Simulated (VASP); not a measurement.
# Converging a slab model of Ag(100), part 4 of 5

How far does the level below the vacuum of Ag(100) depend on the numerical settings, and how far on the functional?

VASP 6.6.1, plane waves and PAW; the level of theory is named at each step.

So far, highest filled level below the vacuum (eV): step 2 (the base run, PBE) 4.33; step 12 (a lower cutoff, ENCUT 280, PBE) 4.31; step 13 (another smearing width, SIGMA 0.02, PBE) 4.35; step 14 (another smearing width, SIGMA 0.4, PBE) 4.28; step 15 (another level, functional LDA) 4.75.

## Step 16: Another level, functional PBEsol

This step: PBEsol; plane waves and PAW (Ag) (VASP 6.6.1).

File INCAR:

```
SYSTEM = Ag
PREC = Normal
ENCUT = 350
EDIFF = 1E-06
NELM = 120
ISMEAR = 1
SIGMA = 0.1
LREAL = .FALSE.
ALGO = Normal
GGA = PS
NBANDS = 47
LORBIT = 11
LWAVE = .FALSE.
LCHARG = .FALSE.
KPAR = 4
IDIPOL = 3
LDIPOL = .TRUE.
DIPOL = 0.5 0.5 0.5
LVHAR = .TRUE.
LVACPOTAV = .TRUE.
```

File POSCAR:

```
Ag
1.0
    2.8920667351      0.0000000000      0.0000000000
    0.0000000000      2.8920667351      0.0000000000
    0.0000000000      0.0000000000     30.2700000000
Ag
7
Direct
    0.0000000000      0.0000000000      0.2973240833
    0.5000000000      0.5000000000      0.3648827222
    0.0000000000      0.0000000000      0.4324413611
    0.5000000000      0.5000000000      0.5000000000
    0.0000000000      0.0000000000      0.5675586389
    0.5000000000      0.5000000000      0.6351172778
    0.0000000000      0.0000000000      0.7026759167
```

File KPOINTS:

```
Automatic mesh
0
Gamma
9 9 1
0 0 0
```

The projector-augmented-wave data sets are Ag (PBE family, release 64).

Started as:

```bash
$ mpirun -np 4 vasp_std
```

The program printed:

```text
[banner, memory and clock lines left out]
running    4 mpi-ranks, on    1 nodes
[...]
[... a notice as in an earlier step ...]

 LDA part: xc-table for (Slater+PW92), standard interpolation
 POSCAR, INCAR and KPOINTS ok, starting setup
[...]
entering main loop
       N       E                     dE             d eps       ncg     rms          rms(c)
DAV:   1     0.405921709454E+03    0.40592E+03   -0.30149E+04  1418   0.106E+03
DAV:   2    -0.120530741667E+02   -0.41797E+03   -0.39923E+03  1585   0.272E+02
DAV:   3    -0.240652708331E+02   -0.12012E+02   -0.11817E+02  1587   0.480E+01
DAV:   4    -0.242154191645E+02   -0.15015E+00   -0.15008E+00  1658   0.546E+00
[...]
DAV:  21    -0.219965142354E+02   -0.14062E-05   -0.34488E-08   880   0.766E-04    0.131E-04
DAV:  22    -0.219965159248E+02   -0.16894E-05   -0.52669E-08   838   0.610E-04    0.772E-05
DAV:  23    -0.219965163166E+02   -0.39180E-06   -0.81157E-09   894   0.289E-04
 [... a notice as in an earlier step ...]

   1 F= -.21996516E+02 E0= -.21995340E+02  d E =-.352953E-02
```

It took 13 s on 4 MPI ranks of Intel Xeon 6975P-C (Granite Rapids), shared host; peak memory 0.82 GiB; 49 s of CPU time.

Parts of OUTCAR (step 16):

```text
  Total       -4.3871795     -4.3871795     -3.2769685      0.0000000      0.0000000      0.0000000
  in kB      -27.7630355    -27.7630355    -20.7373763      0.0000000      0.0000000      0.0000000
  external PRESSURE =     -25.4211491 kB  Pullay stress =       0.0000000 kB

 POSITION                                       TOTAL-FORCE (eV/Angst)
 -----------------------------------------------------------------------------------
      0.00000      0.00000      9.00000         0.000000     -0.000000      0.291821
      1.44603      1.44603     11.04500        -0.000000     -0.000000     -0.124237
      0.00000      0.00000     13.09000         0.000000     -0.000000     -0.012666
      1.44603      1.44603     15.13500         0.000000     -0.000000      0.000000
      0.00000      0.00000     17.18000         0.000000     -0.000000      0.012666
      1.44603      1.44603     19.22500         0.000000      0.000000      0.124237
      0.00000      0.00000     21.27000         0.000000      0.000000     -0.291821
 -----------------------------------------------------------------------------------
    total drift:                                0.000000     -0.000000      0.000000

  FREE ENERGIE OF THE ION-ELECTRON SYSTEM (eV)
  ---------------------------------------------------
  free  energy   TOTEN  =       -21.9965163166 eV

  energy  without entropy=      -21.9929867823  energy(sigma->0) =      -21.99533981

[... 2 parts as in an earlier step ...]

[... 1 further part left out ...]
[key lines of the parts left out:]
E-fermi :   1.5312
```

The PAW data sets were made with PBE, which is usual practice but a small mismatch for other functionals.

Against the base run its depth below the vacuum changes by +0.12 eV.

## Step 17: Another level, functional RPBE

This step: RPBE; plane waves and PAW (Ag) (VASP 6.6.1).

Edit INCAR of step 16 so:

```diff
@@ -9,3 +9,3 @@
 ALGO = Normal
-GGA = PS
+GGA = RP
 NBANDS = 47
```

POSCAR is that of step 16.

KPOINTS is that of step 16.

Started as:

```bash
$ mpirun -np 4 vasp_std
```

The program printed:

```text
[... set-up lines as in an earlier step ...]
 entering main loop
       N       E                     dE             d eps       ncg     rms          rms(c)
DAV:   1     0.411352897722E+03    0.41135E+03   -0.30243E+04  1418   0.106E+03
DAV:   2    -0.372685647396E+01   -0.41508E+03   -0.39639E+03  1570   0.272E+02
DAV:   3    -0.156951490605E+02   -0.11968E+02   -0.11780E+02  1580   0.478E+01
DAV:   4    -0.158373096287E+02   -0.14216E+00   -0.14210E+00  1605   0.532E+00
[...]
DAV:  18    -0.145676575970E+02   -0.10791E-04   -0.75017E-07   947   0.267E-03    0.423E-04
DAV:  19    -0.145676630942E+02   -0.54971E-05   -0.44488E-07   911   0.217E-03    0.286E-04
DAV:  20    -0.145676640718E+02   -0.97760E-06   -0.66262E-08   894   0.774E-04
 [... a notice as in an earlier step ...]

   1 F= -.14567664E+02 E0= -.14566410E+02  d E =-.376201E-02
```

Run time: 12 s. Hardware: 4 MPI ranks; peak memory 0.81 GiB.

Parts of OUTCAR (step 17):

```text
  Total        3.8481520      3.8481520      4.0493906      0.0000000      0.0000000      0.0000000
  in kB       24.3519511     24.3519511     25.6254332      0.0000000      0.0000000      0.0000000
  external PRESSURE =      24.7764451 kB  Pullay stress =       0.0000000 kB

 POSITION                                       TOTAL-FORCE (eV/Angst)
 -----------------------------------------------------------------------------------
      0.00000      0.00000      9.00000        -0.000000     -0.000000     -0.307333
      1.44603      1.44603     11.04500         0.000000     -0.000000     -0.127165
      0.00000      0.00000     13.09000         0.000000      0.000000     -0.013753
      1.44603      1.44603     15.13500         0.000000      0.000000      0.000000
      0.00000      0.00000     17.18000        -0.000000      0.000000      0.013753
      1.44603      1.44603     19.22500         0.000000     -0.000000      0.127165
      0.00000      0.00000     21.27000         0.000000      0.000000      0.307333
 -----------------------------------------------------------------------------------
    total drift:                                0.000000     -0.000000      0.000000

  FREE ENERGIE OF THE ION-ELECTRON SYSTEM (eV)
  ---------------------------------------------------
  free  energy   TOTEN  =       -14.5676640718 eV

  energy  without entropy=      -14.5639020645  energy(sigma->0) =      -14.56641007

[... 2 parts as in an earlier step ...]

[... 1 further part left out ...]
[key lines of the parts left out:]
E-fermi :   1.8834
```

Against the base run its depth below the vacuum changes by -0.20 eV.

## Step 18: Another level, functional optB88-vdW

This step: optB88-vdW; plane waves and PAW (Ag) (VASP 6.6.1).

Edit INCAR of step 17 so:

```diff
@@ -9,3 +9,8 @@
 ALGO = Normal
-GGA = RP
+GGA = BO
+AGGAC = 0
+LUSE_VDW = .TRUE.
+PARAM1 = 0.1833333333
+PARAM2 = 0.22
+LASPH = .TRUE.
 NBANDS = 47
```

POSCAR is that of step 17.

KPOINTS is that of step 17.

Started as:

```bash
$ mpirun -np 4 vasp_std
```

The program printed:

```text
[banner, memory and clock lines left out]
running    4 mpi-ranks, on    1 nodes
[...]
|                                                                             |
|               ----> ADVICE to this user running VASP <----                  |
|                                                                             |
|     You have switched on vdW-DFT.                                           |
|     This routine was written and supplied by Jiri Klimes. We recommend      |
|     that you carefully read and cite the following publications:            |
|       J. Klimes, D.R. Bowler, A. Michelides                                 |
|          J. Phys.: Cond Matt. 22 022201 (2010)                              |
|       J. Klimes, D.R. Bowler, A. Michelides                                 |
|          Phys. Rev. B. 83, 195131 (2011)                                    |
|     and references therein.                                                 |
|                                                                             |

 [... a notice as in an earlier step ...]

 LDA part: xc-table for (Slater+PW92), standard interpolation
 POSCAR, INCAR and KPOINTS ok, starting setup
[...]
entering main loop
       N       E                     dE             d eps       ncg     rms          rms(c)
DAV:   1     0.425758482452E+03    0.42576E+03   -0.30018E+04  1410   0.106E+03
DAV:   2     0.143344572707E+02   -0.41142E+03   -0.38798E+03  1570   0.268E+02
DAV:   3     0.212165595981E+01   -0.12213E+02   -0.12015E+02  1558   0.479E+01
DAV:   4     0.196862279347E+01   -0.15303E+00   -0.15296E+00  1633   0.557E+00
[...]
DAV:   8     0.352516213768E+01    0.14795E-01   -0.26495E-02  1490   0.181E+00    0.197E-01
DAV:   9     0.352712748175E+01    0.19653E-02   -0.25465E-02  1467   0.199E+00    0.135E-01
DAV:  10     0.352745967182E+01    0.33219E-03   -0.22048E-03  1538   0.583E-01    0.396E-02
[... 100 further cycles ...]
DAV: 111     0.352683823244E+01    0.12121E-02   -0.49753E-01  1410   0.203E-01    0.459E-03
DAV: 112     0.344688941638E+01   -0.79949E-01   -0.18852E-01  1424   0.112E-01    0.465E-01
DAV: 113     0.352716323684E+01    0.80274E-01   -0.89940E+00  1445   0.491E-01    0.645E-03
DAV: 114     0.352682446557E+01   -0.33877E-03   -0.25389E-04  1480   0.634E-02    0.298E-03
[...]
DAV: 118     0.352651683407E+01   -0.14029E-03   -0.36340E-04  1494   0.590E-02    0.469E-03
DAV: 119     0.352646943853E+01   -0.47396E-04   -0.52387E-04  1508   0.178E-01    0.385E-03
DAV: 120     0.352647716030E+01    0.77218E-05   -0.48324E-04  1480   0.182E-01
 [... a notice as in an earlier step ...]

|                                                                             |
|           W    W    AA    RRRRR   N    N  II  N    N   GGGG   !!!           |
|           W    W   A  A   R    R  NN   N  II  NN   N  G    G  !!!           |
|           W    W  A    A  R    R  N N  N  II  N N  N  G       !!!           |
|           W WW W  AAAAAA  RRRRR   N  N N  II  N  N N  G  GGG   !            |
|           WW  WW  A    A  R   R   N   NN  II  N   NN  G    G                |
|           W    W  A    A  R    R  N    N  II  N    N   GGGG   !!!           |
|                                                                             |
|     The electronic self-consistency was not achieved in the given           |
|     number of steps (NELM). The forces and other quantities evaluated       |
|     might not be reliable so examine the results carefully. If you find     |
|     spurious results, we suggest increasing NELM, if you were close to      |
|     convergence or switching to a different ALGO or adjusting the           |
|     density mixing parameters otherwise.                                    |
|                                                                             |

   1 F= 0.35264772E+01 E0= 0.35276703E+01  d E =-.357941E-02
```

Run time: 4 min. Hardware: 4 MPI ranks; peak memory 1.6 GiB.

From OUTCAR (step 18):

```text
 k-point     1 :       0.0000    0.0000    0.0000
  band No.  band energies     occupation
    ...
     37      -1.5197      2.00000
     38      -1.3969      2.00000
     39      -1.3969      2.00000
     40      -0.9889      2.00000
     41       0.5903      2.00000
     42       2.0974     -0.00000
     43       2.9242     -0.00000
     44       3.8340      0.00000
     45       4.3361      0.00000
     46       5.5107      0.00000
    ...

Total vdW correction in eV:     16.2621205

  Total       -0.1516599     -0.1516599      0.8509301      0.0000000      0.0000000      0.0000000
  in kB       -0.9597372     -0.9597372      5.3848722      0.0000000      0.0000000      0.0000000
  external PRESSURE =       1.1551326 kB  Pullay stress =       0.0000000 kB

 POSITION                                       TOTAL-FORCE (eV/Angst)
 -----------------------------------------------------------------------------------
      0.00000      0.00000      9.00000         0.000000     -0.000000     -0.062562
      1.44603      1.44603     11.04500         0.000000     -0.000000     -0.121402
      0.00000      0.00000     13.09000         0.000000      0.000000     -0.018849
      1.44603      1.44603     15.13500         0.000000     -0.000000      0.000000
      0.00000      0.00000     17.18000        -0.000000      0.000000      0.018849
      1.44603      1.44603     19.22500         0.000000      0.000000      0.121402
      0.00000      0.00000     21.27000         0.000000     -0.000000      0.062562
 -----------------------------------------------------------------------------------
    total drift:                               -0.000000      0.000000      0.000000

  FREE ENERGIE OF THE ION-ELECTRON SYSTEM (eV)
  ---------------------------------------------------
  free  energy   TOTEN  =         3.5264771603 eV

  energy  without entropy=        3.5300565741  energy(sigma->0) =        3.52767030

Total vdW correction in eV:     16.2621590

 vacuum level on the upper side and lower side of the slab         6.111         6.111

[... 9 parts as in an earlier step ...]

[... 11 further parts left out ...]
[key lines of the parts left out:]
E-fermi :   1.4658
```

The electronic loop did not meet EDIFF within NELM cycles, so this run is left out of the comparison.

## Step 19: Another level, functional r2SCAN

This step: r2SCAN; plane waves and PAW (Ag) (VASP 6.6.1).

Edit INCAR of step 18 so:

```diff
@@ -9,7 +9,3 @@
 ALGO = Normal
-GGA = BO
-AGGAC = 0
-LUSE_VDW = .TRUE.
-PARAM1 = 0.1833333333
-PARAM2 = 0.22
+METAGGA = R2SCAN
 LASPH = .TRUE.
```

POSCAR is that of step 18.

KPOINTS is that of step 18.

Started as:

```bash
$ mpirun -np 4 vasp_std
```

The program printed:

```text
[banner, memory and clock lines left out]
running    4 mpi-ranks, on    1 nodes
[...]
[... a notice as in an earlier step ...]

 LDA part: xc-table for (None), standard interpolation
 POSCAR, INCAR and KPOINTS ok, starting setup
[...]
entering main loop
       N       E                     dE             d eps       ncg     rms          rms(c)
DAV:   1     0.265826930978E+03    0.26583E+03   -0.30631E+04  1426   0.108E+03
DAV:   2    -0.160570888086E+03   -0.42640E+03   -0.40733E+03  1577   0.277E+02
DAV:   3    -0.172694767493E+03   -0.12124E+02   -0.11936E+02  1566   0.494E+01
DAV:   4    -0.172851362452E+03   -0.15659E+00   -0.15652E+00  1705   0.556E+00
[...]
DAV:  21    -0.148505562390E+03   -0.65576E-05   -0.52560E-06  1115   0.116E-02    0.372E-04
DAV:  22    -0.148505563810E+03   -0.14192E-05   -0.35847E-07   926   0.389E-03    0.448E-04
DAV:  23    -0.148505563313E+03    0.49653E-06   -0.13468E-07   902   0.245E-03
 [... a notice as in an earlier step ...]

   1 F= -.14850556E+03 E0= -.14850434E+03  d E =-.368435E-02
```

Wall time 48 s (4 MPI ranks); peak memory 0.84 GiB.

OUTCAR, selected parts (step 19):

```text
  Total       -1.4326927     -1.4326927     -0.3602024      0.0000000     -0.0000000      0.0000000
  in kB       -9.0663939     -9.0663939     -2.2794397      0.0000000     -0.0000000      0.0000000
  external PRESSURE =      -6.8040758 kB  Pullay stress =       0.0000000 kB

 POSITION                                       TOTAL-FORCE (eV/Angst)
 -----------------------------------------------------------------------------------
      0.00000      0.00000      9.00000        -0.000000     -0.000000      0.068446
      1.44603      1.44603     11.04500         0.000000     -0.000000     -0.144466
      0.00000      0.00000     13.09000         0.000000      0.000000     -0.017144
      1.44603      1.44603     15.13500        -0.000000      0.000000      0.000000
      0.00000      0.00000     17.18000        -0.000000      0.000000      0.017144
      1.44603      1.44603     19.22500        -0.000000     -0.000000      0.144466
      0.00000      0.00000     21.27000         0.000000     -0.000000     -0.068446
 -----------------------------------------------------------------------------------
    total drift:                                0.000000      0.000000      0.000000

  FREE ENERGIE OF THE ION-ELECTRON SYSTEM (eV)
  ---------------------------------------------------
  free  energy   TOTEN  =      -148.5055633130 eV

  energy  without entropy=     -148.5018789628  energy(sigma->0) =     -148.50433520

[... 2 parts as in an earlier step ...]

[... 1 further part left out ...]
[key lines of the parts left out:]
E-fermi :   1.7121
```

Against the base run its depth below the vacuum changes by -0.03 eV.

## Step 20: Side by side

Times are for 4 MPI ranks of Intel Xeon 6975P-C (Granite Rapids), shared host. Results by setting:

```tsv
no.	functional	highest filled level below the vacuum (eV)	time	memory (GiB)
1	LDA	4.745	11 s	0.74
2	PBEsol	4.445	13 s	0.82
3	RPBE	4.123	12 s	0.81
4	r2SCAN	4.297	48 s	0.84
```

## Going back to the run that failed

The single point in step 18 didn't reach self-consistency in the 120 steps that NELM allowed. Late in its longest cycle it stood at:

```text
DAV: 118     0.352651683407E+01   -0.14029E-03   -0.36340E-04  1494   0.590E-02    0.469E-03
DAV: 119     0.352646943853E+01   -0.47396E-04   -0.52387E-04  1508   0.178E-01    0.385E-03
DAV: 120     0.352647716030E+01    0.77218E-05   -0.48324E-04  1480   0.182E-01
```

VASP says so:

```text
 -----------------------------------------------------------------------------
|                                                                             |
|           W    W    AA    RRRRR   N    N  II  N    N   GGGG   !!!           |
|           W    W   A  A   R    R  NN   N  II  NN   N  G    G  !!!           |
|           W    W  A    A  R    R  N N  N  II  N N  N  G       !!!           |
|           W WW W  AAAAAA  RRRRR   N  N N  II  N  N N  G  GGG   !            |
|           WW  WW  A    A  R   R   N   NN  II  N   NN  G    G                |
|           W    W  A    A  R    R  N    N  II  N    N   GGGG   !!!           |
|                                                                             |
|     The electronic self-consistency was not achieved in the given           |
|     number of steps (NELM). The forces and other quantities evaluated       |
|     might not be reliable so examine the results carefully. If you find     |
|     spurious results, we suggest increasing NELM, if you were close to      |
|     convergence or switching to a different ALGO or adjusting the           |
|     density mixing parameters otherwise.                                    |
|                                                                             |
 -----------------------------------------------------------------------------
```

The first run and the new tries:

| run | outcome | wall time |
| --- | --- | --- |
| first run | not converged after 120 cycles | 4 min |
| the same settings | not converged after 120 cycles | 8.1 min |
| more electronic steps | converged after 231 cycles | 14 min |

The first run was on 4 MPI ranks of Intel Xeon 6975P-C (Granite Rapids), shared host. The new runs used another build of VASP 6.6.1, on 4 MPI ranks of AMD EPYC (Zen 3) in a virtual machine, shared host. The input that worked differs from the first in these lines:

```diff
-NELM = 120
+NELM = 400
```

Started by `mpirun -np 4 vasp_std`, it ends with:

```text
DAV: 229     0.352718866941E+01    0.43788E-05   -0.19390E-06   921   0.939E-03    0.447E-03
DAV: 230     0.352719052186E+01    0.18524E-05   -0.78030E-07   904   0.597E-03    0.426E-03
DAV: 231     0.352719044036E+01   -0.81499E-07   -0.29512E-06  1159   0.111E-02
```

Among its results: energy 3.5284 eV; no gap.

(Continued in part 5 of 5.)

[Lines on the potential files, build, host, timing and source positions are cut from VASP's logs without a mark.]

[Logs are printed without paths, hosts, clocks, repeated set-up lines and the standing remarks that a program may print on its own settings, such as how far it seeks lower states.]

[Hosts, paths, dates, database ids (printed as entryN), source tags and the programs' standing remarks are cut or masked in the printed files.]

[In band tables of VASP the shares of atoms and orbitals are scaled to a sum of 1 inside the atoms' spheres.]

[Runs that stopped without an error message from VASP are left out.]
